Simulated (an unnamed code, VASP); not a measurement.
# WS2 in two plane-wave programs

Wanted: the spread between two codes on one cell, functional and k mesh. Of the first pair: The structure shown is the start of the unnamed-code relaxation below; VASP solves that cell, so the two are compared at the walk's first step.

Main program and level: unnamed code; plane waves, with VASP 6.6.1 beside it; PBEsol.

## Step 1: Starting point

The cell holds 3 atoms: 1 W and 2 S. Cell: a = 3.170 Å, b = 3.170 Å, c = 30.000 Å, α = 90.0°, β = 90.0°, γ = 120.0°. Vacuum lies along c. The height across the vacuum is the one that the program set for its solve, not the one typed.

## Step 2: unnamed code: relaxation, PBEsol

The unnamed code runs on its PAW soft_1 files.

The two programs are compared at the cell with which this relaxation starts, whose forces are those of its first step.

input.yaml

```yaml
crystal:
  lattice:
    - [3.17, 0.0, 0.0]
    - [-1.585, 2.7453, 0.0]
    - [0.0, 0.0, 20.0]
  atoms:
    - { symbol: W, position: [0.333333, 0.666667, 0.5] }
    - { symbol: S, position: [0.666667, 0.333333, 0.5775] }
    - { symbol: S, position: [0.666667, 0.333333, 0.4225] }
  periodic: [true, true, false]
kpoints:
  mp_grid: { grid: [12, 12, 1] }
hamiltonian:
  xc: pbesol
  pseudopotentials: { kind: paw, paw: { folder: soft_1 }, xc_functional: pbe }
scf:
  occupations: { method: gaussian, width: 0.02 }
output:
  forces: true
  stress: true
  eigenvalues: true
relax:
  adjacent_minimum: "off"
  f_tol: 0.005
  max_steps: 80
  cell: { stress_2d_tol: 0.02 }
```

The run is started by

```bash
$ dft run input.yaml --threads 4 --pin off --max-ram 16384MiB --backend cpu --events-out ev --progress --plain --runs-dir out
```

Numbers of over 12 decimals in the logs are rounded to 6 here.

What it wrote:

```text
Warning: crystal.periodic: the lattice vector that does not repeat stood 0.000° off the slab's normal, 20.000 Å along it as the deck builds it. The run solves the slab on a vector along the normal, 30.000 Å long, with every atom where it was (on the deck's vector they left 16.90 Å outside them, and the widest stretch free of ions among them is 1.55 Å). A fractional position that the run reports is one of the run's ce [...]
Warning: the atoms were moved onto the symmetric positions of the space group found under crystal.symmetry.tolerance 1.0e-5 (fractional; no operation is sought that the atoms, as they stand in a round, miss by more than twice it, and no atom is moved by as much as it), and the run uses the moved positions. Before a round's move an operation carried an atom to 4.23e-6 Å from where it should land, the largest such dist [...]
[...]
SCF iter   7: F=-12030.065467 eV  HF=-12030.065467 eV  |F-HF|=1.02e-7  |Δ(HF+E_count)|=   5.96e-8  Δρ=6.80e-6  dr2=1.39e-7  ethr=1.15e-9  ⟨swp⟩=11.5  Hψ=2119  notcnv=0
SCF 2 converged in 7 iterations: F = -12030.065467 eV  dr2 = 1.39e-7
relax step   2: F+E_penalty+E_count = -12030.06546658 eV  Δ(F+E_penalty+E_count) = -2.607e-3 eV  max|allowed force component| = 2.153e-1 eV/Å  Δτ_max = 0.0334 Å  P = +0.504 N/m  Ω = 254.493 Å³  energy of the carried Pulay correction = +4.425e-4 eV  fix = [c, alpha, beta]  reactions: c +0.000 N/m  (7 SCF iters, dr2 threshold 3.00e-7 eV, accepted)
[...]
relax step   3: F+E_penalty+E_count = -12030.07021688 eV  Δ(F+E_penalty+E_count) = -4.750e-3 eV  max|allowed force component| = 9.969e-3 eV/Å  Δτ_max = 0.0163 Å  P = -0.058 N/m  Ω = 257.223 Å³  energy of the carried Pulay correction = +2.577e-4 eV  fix = [c, alpha, beta]  reactions: c -0.000 N/m  (6 SCF iters, dr2 threshold 3.00e-7 eV, accepted)
[...]
relax step   4: F+E_penalty+E_count = -12030.07023149 eV  Δ(F+E_penalty+E_count) = -1.462e-5 eV  max|allowed force component| = 1.149e-3 eV/Å  Δτ_max = 0.0002 Å  P = -0.007 N/m  Ω = 257.135 Å³  energy of the carried Pulay correction = +2.636e-4 eV  fix = [c, alpha, beta]  reactions: c -0.000 N/m  (5 SCF iters, dr2 threshold 6.21e-9 eV, accepted)
[...]
relax step   5: F+E_penalty+E_count = -12030.06998811 eV  Δ(F+E_penalty+E_count) = +2.434e-4 eV  max|allowed force component| = 1.041e-3 eV/Å  Δτ_max = 0.0000 Å  P = -0.010 N/m  Ω = 257.135 Å³  fix = [c, alpha, beta]  reactions: c -0.000 N/m  stress off target by 9.80e-3 N/m on what of the cell is left free  SCF on the basis re-selected at this cell (its energy is not comparable with the rows above)  (8 SCF iters)
basis re-selected at this cell: Δ(F+E_penalty+E_count) = +2.434e-4 eV, ΔP = -0.002 N/m vs the last step (what re-selecting the basis moved, of the pressure what is left beyond the Pulay correction that the steps carried, after the strain that the cell walked since its last selection, with what the two solves' SCF thresholds leave and, on support functions, any second-order correction that the steps lacked; it is no m [...]
SCF converged after 8 iterations
Free energy (F): -12030.069988 eV
Harris-Foulkes:  -12030.069988 eV  (|F-HF|=1.46e-11)
Internal energy: -12030.069988 eV  (E = F + TS)
E sigma→0 (E₀):  -12030.069988 eV
Fermi energy:    -4.770376 eV
--- Per-component energies (eV) ---
  E_band       = -623.223935
  E_kinetic    = 634.938616
  E_local      = -44839.154740  (includes V_loc(G=0)·N_el)
  E_nonlocal   = 46.825631
  E_hartree    = 22057.526493
  E_xc         = -442.731149
  E_vxc        = -397.333862  (∫ρ·V_xc dr)
  E_paw        = -9635.711887  (= ΣΔE_a)
  E_vpaw       = -183.552673  (= ΣTr[D̂ρ^β])
  E_aug_tail   = 0.000155  (compensation charges beyond the density's cutoff)
  E_ewald      = 20147.891137
  E_core_change = 0.345757  (= ΣΔE_core)
  E_smearing   = -0.000000  (= −TS)
  E_closure    = 0.000000  (closes the sum)
  Σ components = -12030.069988   (vs F -12030.069988, Δ=0.00e0)
--- Forces (eV/Å), atoms counted from 1 ---
  atom   1  W      0.00000000     0.00000000    -0.00000000
  atom   2  S      0.00000000     0.00000000    -0.00104145
  atom   3  S      0.00000000     0.00000000     0.00104145
  max |Σ_I F_I| component: 2.78e-17 eV/Å
--- 2D stress c σ (N/m, compression-positive) ---
       -0.009799       0.000000      -0.000000
       -0.000000      -0.009799       0.000000
       -0.000000       0.000000      -0.000000
  P = ½ c Tr σ = -0.0098 N/m
--- Band table (eV; the first three rows and the last of 19) ---
  k-point 0: bands = ["-79.6037", "-43.8892", "-43.6915", "-43.6915", "-20.6361", "-18.9330", "-12.2365", "-8.5942", "-8.5942", "-7.9205", "-7.3088", "-7.3088", "-5.8637", "-2.7486", "-2.7486", "-2.5713", "-2.5713"]
  k-point 1: bands = ["-79.6023", "-43.8845", "-43.7178", "-43.6976", "-20.5149", "-18.8888", "-12.0932", "-8.9024", "-8.4747", "-8.3142", "-7.4982", "-7.1241", "-5.9127", "-2.8842", "-2.8596", "-2.6820", "-2.5247"]
  k-point 2: bands = ["-79.5987", "-43.8714", "-43.7891", "-43.7142", "-20.1694", "-18.7629", "-11.7090", "-9.6103", "-8.9779", "-8.1451", "-7.9377", "-7.1266", "-6.1593", "-3.3431", "-2.9197", "-2.8546", "-2.0146"]
  k-point 18: bands = ["-79.5811", "-43.9766", "-43.9386", "-43.8085", "-18.0231", "-17.9601", "-11.6678", "-11.2136", "-10.3399", "-9.6374", "-9.0469", "-8.1387", "-5.7387", "-3.8021", "-2.4333", "-1.5719", "0.0297"]
--- Relaxed structure (4 steps of the walk, 4 accepted, 1 SCFs on fresh bases) ---
  F+E_penalty+E_count = -12030.06998811 eV   max|allowed force component| = 1.041e-3 eV/Å   (the final SCF, on the basis selected at the relaxed cell)
  cell:  # Å, volume = 257.1353 Å³
    - [3.145973, 0.0, 0]
    - [-1.572986, 2.724492, 0]
    - [0, 0, 30.0]
  atoms:
    - { symbol: W, position: [0.333333, 0.666667, 0.333333] }
    - { symbol: S, position: [0.666667, 0.333333, 0.385562] }
    - { symbol: S, position: [0.666667, 0.333333, 0.281104] }
```

The job ended after 14 s (4 threads of Arm Neoverse V2, shared host; peak memory 0.53 GiB).

The column dr2 measures how far the density is from self-consistency, as an energy; F and HF (Harris–Foulkes) agree once it is small.

## Step 3: VASP: single point, PBEsol, start cell, pair 1

The same cell, functional, mesh and smearing now go to VASP, with its own data sets.

Lines of VASP's logs that name or quote its potential files are left out.

INCAR

```
SYSTEM = WS2
PREC = Accurate
ENCUT = 520
EDIFF = 1E-06
NELM = 120
ISMEAR = 0
SIGMA = 0.02
LREAL = .FALSE.
ALGO = Normal
GGA = PS
NBANDS = 15
LASPH = .TRUE.
LORBIT = 11
LWAVE = .FALSE.
LCHARG = .FALSE.
ISIF = 2
LDIPOL = .TRUE.
IDIPOL = 3
DIPOL = 0.5 0.5 0.333
LVHAR = .TRUE.
GGA_COMPAT = .FALSE.
EFERMI = MIDGAP
NELMDL = -8
KPAR = 2
```

POSCAR

```
WS2
1.0
    3.1700000000      0.0000000000      0.0000000000
   -1.5850000000      2.7453000000      0.0000000000
    0.0000000000      0.0000000000     30.0000000000
W S
1 2
Direct
    0.3333333333      0.6666666667      0.3333333333
    0.6666666667      0.3333333333      0.3850000000
    0.6666666667      0.3333333333      0.2816666667
```

KPOINTS

```
Automatic mesh
0
Gamma
12 12 1
0 0 0
```

PAW data sets: W and S (PBE family, release 64).

The run is started by

```bash
$ mpirun -np 2 vasp_std
```

What it wrote:

```text
[banner, memory and clock lines left out]
running    2 mpi-ranks, on    1 nodes
 distrk:  each k-point on    1 cores,    2 groups
 distr:  one band on    1 cores,    1 groups

 POSCAR found type information on POSCAR W S
 POSCAR found :  2 types and       3 ions
|                                                                             |
|               ----> ADVICE to this user running VASP <----                  |
|                                                                             |
|     You enforced a specific xc type in the INCAR file but a different       |
|     [... a line on the potential file left out ...]
|     I HOPE YOU KNOW WHAT YOU ARE DOING!                                     |
|                                                                             |

 LDA part: xc-table for (Slater+PW92), standard interpolation
 POSCAR, INCAR and KPOINTS ok, starting setup
 FFT: planning ... GRIDC
 FFT: planning ... GRID_SOFT
 FFT: planning ... GRID
 WAVECAR not read
 entering main loop
       N       E                     dE             d eps       ncg     rms          rms(c)
DAV:   1     0.141494173533E+03    0.14149E+03   -0.58028E+03   570   0.848E+02
DAV:   2    -0.680215415719E+01   -0.14830E+03   -0.13747E+03   972   0.163E+02
DAV:   3    -0.262355741980E+02   -0.19433E+02   -0.19276E+02   787   0.737E+01
DAV:   4    -0.266574211944E+02   -0.42185E+00   -0.41978E+00   789   0.136E+01
DAV:   5    -0.266674733014E+02   -0.10052E-01   -0.10049E-01   747   0.203E+00
DAV:   6    -0.266678465350E+02   -0.37323E-03   -0.37319E-03   812   0.389E-01
DAV:   7    -0.266678626833E+02   -0.16148E-04   -0.16148E-04   804   0.728E-02
DAV:   8    -0.266678633924E+02   -0.70913E-06   -0.70912E-06   755   0.151E-02    0.290E+01
DAV:   9    -0.255159244779E+02    0.11519E+01   -0.30318E+00   855   0.124E+01    0.126E+01
DAV:  10    -0.253674800670E+02    0.14844E+00   -0.97230E-01   738   0.781E+00    0.591E+00
DAV:  11    -0.253031465971E+02    0.64333E-01   -0.14202E-01   731   0.324E+00    0.955E-01
DAV:  12    -0.253015156871E+02    0.16309E-02   -0.25644E-02   808   0.111E+00    0.470E-01
DAV:  13    -0.252998061661E+02    0.17095E-02   -0.72652E-03   787   0.607E-01    0.168E-01
DAV:  14    -0.252997581692E+02    0.47997E-04   -0.55726E-04   773   0.193E-01    0.545E-02
[...]
DAV:  19    -0.253000222558E+02   -0.79574E-04   -0.53837E-06   661   0.114E-02    0.836E-03
DAV:  20    -0.253000328471E+02   -0.10591E-04   -0.34995E-07   643   0.312E-03    0.183E-03
DAV:  21    -0.253000555156E+02   -0.22668E-04   -0.52510E-07   542   0.260E-03    0.131E-03
DAV:  22    -0.253000627535E+02   -0.72379E-05   -0.57140E-07   619   0.193E-03    0.469E-04
DAV:  23    -0.253000710718E+02   -0.83183E-05   -0.25479E-07   573   0.166E-03    0.507E-04
DAV:  24    -0.253000738076E+02   -0.27358E-05   -0.86495E-08   621   0.843E-04    0.221E-04
DAV:  25    -0.253000753889E+02   -0.15813E-05   -0.28430E-08   558   0.461E-04    0.680E-05
DAV:  26    -0.253000762967E+02   -0.90779E-06   -0.17227E-08   579   0.347E-04
   1 F= -.25300076E+02 E0= -.25300076E+02  d E =0.000000E+00
```

Parts of OUTCAR (step 3):

```text
ion  position               nearest neighbor table
   1  0.333  0.667  0.333-   3 2.40   2 2.40   3 2.40   3 2.40   2 2.40   2 2.40
   2  0.667  0.333  0.385-   1 2.40   1 2.40   1 2.40
   3  0.667  0.333  0.282-   1 2.40   1 2.40   1 2.40

  LATTYP: Found a hexagonal cell.
 ALAT       =     3.1700000000
 C/A-ratio  =     9.4637223975

 Subroutine GETGRP returns: Found 12 space group operations
 (whereof  6 operations were pure point group operations)

The static configuration has the point symmetry C_3v.
 The point group associated with its full space group is D_3h.

 Found     19 irreducible k-points:

   k-points           NKPTS =     19   k-points in BZ     NKDIM =     19   number of bands    NBANDS=     15

   dimension x,y,z NGX =    24 NGY =   24 NGZ =  224
   dimension x,y,z NGXF=    48 NGYF=   48 NGZF=  448

   ENCUT  =  520.0 eV  38.22 Ry    6.18 a.u.   5.89  5.89 55.78*2*pi/ulx,y,z

   NELECT =      18.0000    total number of electrons

 k-points in reciprocal lattice and weights: Automatic mesh
   0.00000000  0.00000000  0.00000000       0.007
   0.08333333  0.00000000  0.00000000       0.042
   0.16666667  0.00000000  0.00000000       0.042
   0.25000000 -0.00000000  0.00000000       0.042
   0.33333333 -0.00000000  0.00000000       0.042
   0.41666667 -0.00000000  0.00000000       0.042
   0.50000000 -0.00000000  0.00000000       0.021
   0.08333333  0.08333333  0.00000000       0.042
   0.16666667  0.08333333  0.00000000       0.083
[...]
0.33333333  0.25000000  0.00000000       0.083
   0.33333333  0.33333333  0.00000000       0.014

 dipolmoment           0.000000      0.000000      0.000002 electrons x Angstroem

 average (electrostatic) potential at core
       1 -48.7261       2 -94.8403       3 -94.8403

 E-fermi :  -2.5380

 k-point     1 :       0.0000    0.0000    0.0000
  band No.  band energies     occupation
    ...
      5      -6.3803      2.00000
      6      -5.4883      2.00000
      7      -5.0893      2.00000
      8      -5.0893      2.00000
      9      -3.4385      2.00000
     10      -0.4837      0.00000
     11      -0.4837      0.00000
     12      -0.2625      0.00000
     13      -0.2625      0.00000
     14       1.6761      0.00000
    ...

 k-point     2 :       0.0833    0.0000    0.0000
  band No.  band energies     occupation
    ...
      5      -6.2638      2.00000
      6      -5.9464      2.00000
      7      -5.2729      2.00000
      8      -4.8282      2.00000
      9      -3.5009      2.00000
     10      -0.5917      0.00000
     11      -0.5540      0.00000
     12      -0.3728      0.00000
     13      -0.2626      0.00000
     14       1.9908      0.00000
    ...

 k-point     3 :       0.1667    0.0000    0.0000
  band No.  band energies     occupation
    ...
      5      -6.6258      2.00000
      6      -5.9412      2.00000
      7      -5.7007      2.00000
      8      -4.7850      2.00000
      9      -3.7799      2.00000
     10      -0.9721      0.00000
     11      -0.6146      0.00000
     12      -0.5817      0.00000
     13       0.2462      0.00000
     14       2.4816      0.00000
    ...

  Total       -0.7191729     -0.7191726      0.4220168      0.0000000      0.0000000      0.0000000
  in kB       -4.4134027     -4.4134010      2.5898227      0.0000000      0.0000000      0.0000000
  external PRESSURE =      -2.0789937 kB  Pullay stress =       0.0000000 kB

  energy-cutoff  :      520.00
  volume of cell :      261.08
      direct lattice vectors                 reciprocal lattice vectors
     3.170000000  0.000000000  0.000000000     0.315457413  0.182129458  0.000000000
    -1.585000000  2.745300000  0.000000000     0.000000000  0.364258915  0.000000000
     0.000000000  0.000000000 30.000000000     0.000000000  0.000000000  0.033333333

 POSITION                                       TOTAL-FORCE (eV/Angst)
 -----------------------------------------------------------------------------------
     -0.00000      1.83020     10.00000         0.000000      0.000000      0.000000
      1.58500      0.91510     11.55000        -0.000000      0.000000      0.144113
      1.58500      0.91510      8.45000         0.000000     -0.000000     -0.144113
 -----------------------------------------------------------------------------------
    total drift:                               -0.000000      0.000003      0.000040

  FREE ENERGIE OF THE ION-ELECTRON SYSTEM (eV)
  ---------------------------------------------------
  free  energy   TOTEN  =       -25.3000762967 eV

  energy  without entropy=      -25.3000762967  energy(sigma->0) =      -25.30007630

 vacuum level on the upper side and lower side of the slab         2.325         2.325

 total charge
# of ion       s       p       d       tot
------------------------------------------
    1        0.568   0.724   4.306   5.598
    2        1.352   2.350   0.000   3.702
    3        1.352   2.350   0.000   3.702
--------------------------------------------------
tot          3.271   5.424   4.306  13.002

[... 3 further parts left out ...]
```

This run has no spin polarisation, so a moment on W, if there is one, isn't seen. The gap is read on the k-mesh alone, so it is an upper bound where the band edges lie off the mesh. The PAW data sets were made with PBE, which is usual practice but a small mismatch for other functionals. The data set W keeps the semicore shell frozen, which is cheaper and a little less accurate.

## Step 4: Side by side

Known differences besides the potentials themselves: the unnamed code cuts the interaction across the vacuum, VASP repeats the sheet with a dipole correction (LDIPOL); the data sets hold 26 valence electrons in the unnamed code (on its PAW soft_1 files) and 18 in VASP; the unnamed code makes its cores anew for this functional, VASP keeps those of its PBE data sets; the unnamed code takes its cutoff from its data sets, VASP runs at 520 eV. Total energies have different zeros and are not compared.

Forces (eV/Å; atoms numbered as in POSCAR):

```
atom       unnamed x, y, z          VASP x, y, z
  W1   0.000, 0.000, 0.000   0.000, 0.000, 0.000
  S2   0.000, 0.000, 0.166   0.000, 0.000, 0.144
  S3  0.000, 0.000, -0.166  0.000, 0.000, -0.144
```

The forces differ by 10 meV/Å r.m.s., which is 15.4 % of the r.m.s. force of 0.068 eV/Å (both taken over all components). Where the cell holds vacuum, a pressure given here is an average over it and none of the material.

## Step 5: unnamed code: relaxation, PBEsol

This run makes the geometry at which the two programs are then compared.

The structure compared here is the end of the unnamed-code relaxation.

This is the run of step 2 again, met here at its other cell.

## Step 6: VASP: single point, PBEsol, relaxed cell, pair 2

The same cell, functional, mesh and smearing now go to VASP, with its own data sets.

INCAR is that of step 3.

POSCAR

```
WS2
1.0
    3.1459725060      0.0000000000      0.0000000000
   -1.5729862530      2.7244921098      0.0000000000
    0.0000000000      0.0000000000     30.0000000000
W S
1 2
Direct
    0.3333333333      0.6666666667      0.3333333333
    0.6666666667      0.3333333333      0.3855624159
    0.6666666667      0.3333333333      0.2811042508
```

KPOINTS is that of step 3.

The run is started by

```bash
$ mpirun -np 2 vasp_std
```

What it wrote:

```text
[banner, memory and clock lines left out]
running    2 mpi-ranks, on    1 nodes
[...]
[... a notice as in an earlier step ...]

 LDA part: xc-table for (Slater+PW92), standard interpolation
 POSCAR, INCAR and KPOINTS ok, starting setup
[...]
entering main loop
       N       E                     dE             d eps       ncg     rms          rms(c)
DAV:   1     0.139737925253E+03    0.13974E+03   -0.57150E+03   570   0.848E+02
DAV:   2    -0.844500820284E+01   -0.14818E+03   -0.13828E+03   981   0.164E+02
DAV:   3    -0.262990006680E+02   -0.17854E+02   -0.17729E+02   808   0.718E+01
DAV:   4    -0.266478107612E+02   -0.34881E+00   -0.34730E+00   759   0.127E+01
[...]
DAV:  24    -0.253084865053E+02   -0.32237E-05   -0.10284E-07   607   0.904E-04    0.217E-04
DAV:  25    -0.253084885069E+02   -0.20016E-05   -0.42162E-08   565   0.554E-04    0.101E-04
DAV:  26    -0.253084892605E+02   -0.75367E-06   -0.14855E-08   607   0.352E-04
   1 F= -.25308489E+02 E0= -.25308489E+02  d E =0.000000E+00
```

Hardware: 2 MPI ranks of Intel Xeon 6975P-C (Granite Rapids), shared host.

Parts of OUTCAR (step 6):

```text
  Total       -0.1631660     -0.1631660     -0.0955503     -0.0000000     -0.0000000      0.0000000
  in kB       -1.0166664     -1.0166664     -0.5953619     -0.0000000     -0.0000000      0.0000000
  external PRESSURE =      -0.8762316 kB  Pullay stress =       0.0000000 kB

 POSITION                                       TOTAL-FORCE (eV/Angst)
 -----------------------------------------------------------------------------------
     -0.00000      1.81633     10.00000        -0.000000     -0.000000      0.000000
      1.57299      0.90816     11.56687         0.000000      0.000000     -0.022427
      1.57299      0.90816      8.43313         0.000000      0.000000      0.022427
 -----------------------------------------------------------------------------------
    total drift:                               -0.000000      0.000000      0.000001

  FREE ENERGIE OF THE ION-ELECTRON SYSTEM (eV)
  ---------------------------------------------------
  free  energy   TOTEN  =       -25.3084892605 eV

  energy  without entropy=      -25.3084892605  energy(sigma->0) =      -25.30848926

[... 1 part as in an earlier step ...]

[... 2 further parts left out ...]
[key lines of the parts left out:]
E-fermi :  -2.3941
```

The run ends at a pressure of -0.09 GPa, with forces up to 0.022 eV/Å.

## Step 7: Comparison

What differs besides the data sets and the points named for the pairs above, as far as they apply: the data sets hold 26 valence electrons in the unnamed code (on its PAW soft_1 files) and 18 in VASP. Total energies have different zeros and are not compared.

Compared:

```
              quantity  unnamed  VASP  difference
gap on the k mesh (eV)   1.937  1.933      +0.003
```

The largest component of a force difference here is 21 meV/Å. A gap on the mesh is an upper bound, since the band edges may lie between its points; neither run holds spin-orbit coupling, which can move the band edges of a compound of W. Where the cell holds vacuum, a pressure given here is an average over it and none of the material.

(Continued in part 2 of 2.)

[Lines on the potential files, build, host, timing and source positions are cut from VASP's logs without a mark.]

[Logs are printed without paths, hosts, clocks, repeated set-up lines and the standing remarks that a program may print on its own settings, such as how far it seeks lower states.]

[Hosts, paths, dates, database ids (printed as entryN), source tags and the programs' standing remarks are cut or masked in the printed files.]

[VASP runs that did not converge can be left out without a line of their own.]
